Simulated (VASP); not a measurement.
Set up this calculation in VASP 6.6.1, as the native input.

```
Task                   : relaxation of cell and atoms
Functional             : PBE
Potentials or basis    : VASP PAW PBE potentials, release 64 (Ru_pv, F, I)
Cutoff                 : 800 eV
k mesh                 : 12 × 12 × 1
Occupations            : fermi-dirac, width 0.02 eV
Spin                   : no spin polarisation
Dipole correction      : yes
Further INCAR settings : ALGO = Normal; EDIFF = 1e-07; AMIX = 0.1; BMIX = 0.0001; NELMDL = -8; IBRION = 2; EDIFFG = -0.005; NSW = 80; ISIF = 3
```

The structure of RuIF lies in POSCAR:

```
RuIF
1.0
    3.5541804800      0.0000000000      0.0000000000
   -1.7770902400      3.0780105853      0.0000000000
    0.0000000000      0.0000000000     18.0000000000
Ru F I
1 1 1
Direct
    0.0000000000      0.0000000000      0.5000000000
    0.3333333333      0.6666666667      0.5802332604
    0.6666666667      0.3333333333      0.4197667396
```

The input as run:

INCAR

```
SYSTEM = RuIF
PREC = Accurate ; ENCUT = 800
EDIFF = 1E-7 ; ISMEAR = -1
SIGMA = 0.02 ; LREAL = .FALSE.
LASPH = .TRUE. ; NELM = 300
ALGO = Normal ; ISIF = 3
LWAVE = .FALSE. ; LCHARG = .FALSE.
LDIPOL = .TRUE. ; IDIPOL = 3
DIPOL = 0.5 0.5 0.500 ; GGA = PE
IBRION = 2 ; NSW = 80
EDIFFG = -0.005 ; GGA_COMPAT = .FALSE.
NELMIN = 4 ; NELMDL = -8
AMIX = 0.1 ; BMIX = 1E-4
AMIX_MAG = 0.4 ; BMIX_MAG = 1E-4
KPAR = 4
```

KPOINTS

```
Automatic mesh
0
G
  12 12 1
  0 0 0
```

Potentials or basis: VASP PAW PBE potentials, release 64 (Ru_pv, F, I).

Run with:

```sh
$ cat potpaw_PBE.64/Ru_pv/POTCAR potpaw_PBE.64/F/POTCAR potpaw_PBE.64/I/POTCAR > POTCAR
$ mpirun -np 4 vasp_std > vasp.out
```

It gave:

The relaxed cell is a = 3.749 Å, b = 3.749 Å, c = 15.778 Å, α = 90.00°, β = 90.00°, γ = 120.00°, the space group after relaxing (to 0.1 Å) is P3m1 (No. 156) and the energy gained by relaxing is 168.9 meV/atom. The ionic steps are 15. The largest force after relaxing is 0.004 eV/Å. The band gap on the k mesh is 1.01 eV (least direct gap 1.28 eV).

Caveat: the relaxation moved the vacuum too, so the length across it says nothing of the material; spin-orbit coupling is left out, which moves the levels of the heavy elements.

Run time: 10 min on 4 MPI ranks on Intel(R) Xeon(R) Platinum 8375C CPU @ 2.90GHz (Ice Lake), with other jobs on the host, peak memory 0.66 GiB a rank.

Follow-up:

There is a fault in the input of the VASP run above. ISIF = 3 relaxes the whole cell, including the vector across the vacuum. That length has no physical value to relax to, so the relaxed volume means nothing, and if the vacuum shrinks the periodic images begin to interact. Only the in-plane vectors should relax.

The run was repeated with this line in the INCAR, all else as before:

```
LATTICE_CONSTRAINTS = .TRUE. .TRUE. .FALSE.
```

|  | first run | second run |
| --- | --- | --- |
| length of the vector across the vacuum (Å) | 15.778 | 18.000 |
| relaxed length of the first cell vector (Å) | 3.749 | 3.748 |
| relaxed length of the second cell vector (Å) | 3.749 | 3.748 |
| gap on the k mesh (eV) | 1.01 | 1.01 |

The first run's third vector and volume are artefacts of the relaxation. The in-plane vectors agree to 0.002 Å, so those stand.

Both runs used VASP 6.6.1, the later one in a build with local bug fixes that don't change this comparison. The second took 31 min on one core of an Intel Xeon Platinum 8375C, on a shared host.
